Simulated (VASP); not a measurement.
## InP: G0W0 quasiparticle levels with r2SCAN

The system is InP.

```xyz
2
Lattice="0.0000 2.9538 2.9538 2.9538 0.0000 2.9538 2.9538 2.9538 0.0000" Properties=species:S:1:pos:R:3 pbc="T T T"
In    0.0000    0.0000    0.0000
P     1.4769    1.4769    1.4769
```

```
Program                         : VASP 6.6.1
Task                            : G0W0 quasiparticle levels
Functional                      : r2SCAN
Potentials or basis             : VASP PAW PBE potentials, release 64 (In_d_GW, P_GW)
Cutoff                          : 500 eV
k mesh                          : 2 × 2 × 2
Occupations                     : gaussian, width 0.01 eV
Spin                            : no spin polarisation
Dipole correction               : no
GW scheme                       : G0W0
GW iterations                   : 1
Cutoff of the response function : 100
Frequency points                : 48
Empty bands                     : 30
Further INCAR settings          : ALGO = EVGW0; EDIFF = 1e-08; NBANDS = 39
```

```
Band gap on the k mesh, mean-field level : 0.92 eV, direct
Quasiparticle gap                        : 1.25 eV
Least direct quasiparticle gap           : 1.25 eV
```

Mean-field levels at points of the mesh, in eV from the valence-band top:
```tsv
k point	band 6	band 7	band 8	band 9	band 10	band 11	band 12	band 13
(0.00, 0.00, 0.00)	-11.85	0.00	0.00	0.00	0.92	4.22	4.22	4.22
(0.50, 0.00, 0.00)	-10.10	-5.90	-1.01	-1.01	1.63	4.93	4.93	7.27
(0.50, 0.50, 0.00)	-9.42	-5.94	-2.40	-2.40	1.79	2.35	9.68	9.99
```

Wall time 49 s on 1 thread of AMD EPYC 9R45 96-Core Processor (Zen 5), on a shared host, peak memory 0.39 GiB.

Caveat: the k points lie up to 0.92 Å⁻¹ apart; screening cutoff and mesh are small and nothing is extrapolated, so the quasiparticle values aren't converged; spin-orbit coupling is left out, which moves the levels of the heavy elements.

Checking the settings:

There is a warning in the output of the VASP run above:

```
Automatic setting of frequency mesh for GW failed. Frequency mesh
properly not suitable for determining QP energies. Consider
increasing number of kpoints.
```

The frequency grid, with NOMEGA = 48 and OMEGAMAX left to VASP, is too coarse for a Kohn–Sham gap of 0.92 eV. The warning speaks of k-points, but it appears when OMEGAMAX/NOMEGA is more than about half the Kohn–Sham gap, and a denser frequency grid ends it on the same k mesh.

The run was repeated with these lines in the INCAR, and nothing else changed:

```
NOMEGA = 96
OMEGAMAX = 30
```

The warning no longer appears. A third run, with NOMEGA = 192, tests whether that is enough.

|  | first run | second run | third run |
| --- | --- | --- | --- |
| quasiparticle gap (eV) | 1.25 | 1.21 | 1.14 |

The gap is not yet settled: the two finer grids differ by 0.07 eV. VASP's default broadening (CSHIFT) shrinks with the grid's spacing, so finer grids also sharpen the poles, and the three values, 1.14 to 1.25 eV, show the uncertainty from this source. The k mesh, the bands and the response cutoff are unchanged, so this says nothing about their convergence.

All runs used VASP 6.6.1, the later ones in a build with local bug fixes that don't change this comparison. The second took 95 s on one core of an Intel Xeon Platinum 8375C, on a shared host.

The run was launched with:

```sh
cat potpaw_PBE.64/In_d_GW/POTCAR potpaw_PBE.64/P_GW/POTCAR > POTCAR
cp INCAR.step1 INCAR
mpirun -np 1 vasp_std > vasp.out
cp INCAR.step2 INCAR
mpirun -np 1 vasp_std > vasp.out
cp INCAR.step3 INCAR
mpirun -np 1 vasp_std > vasp.out
```
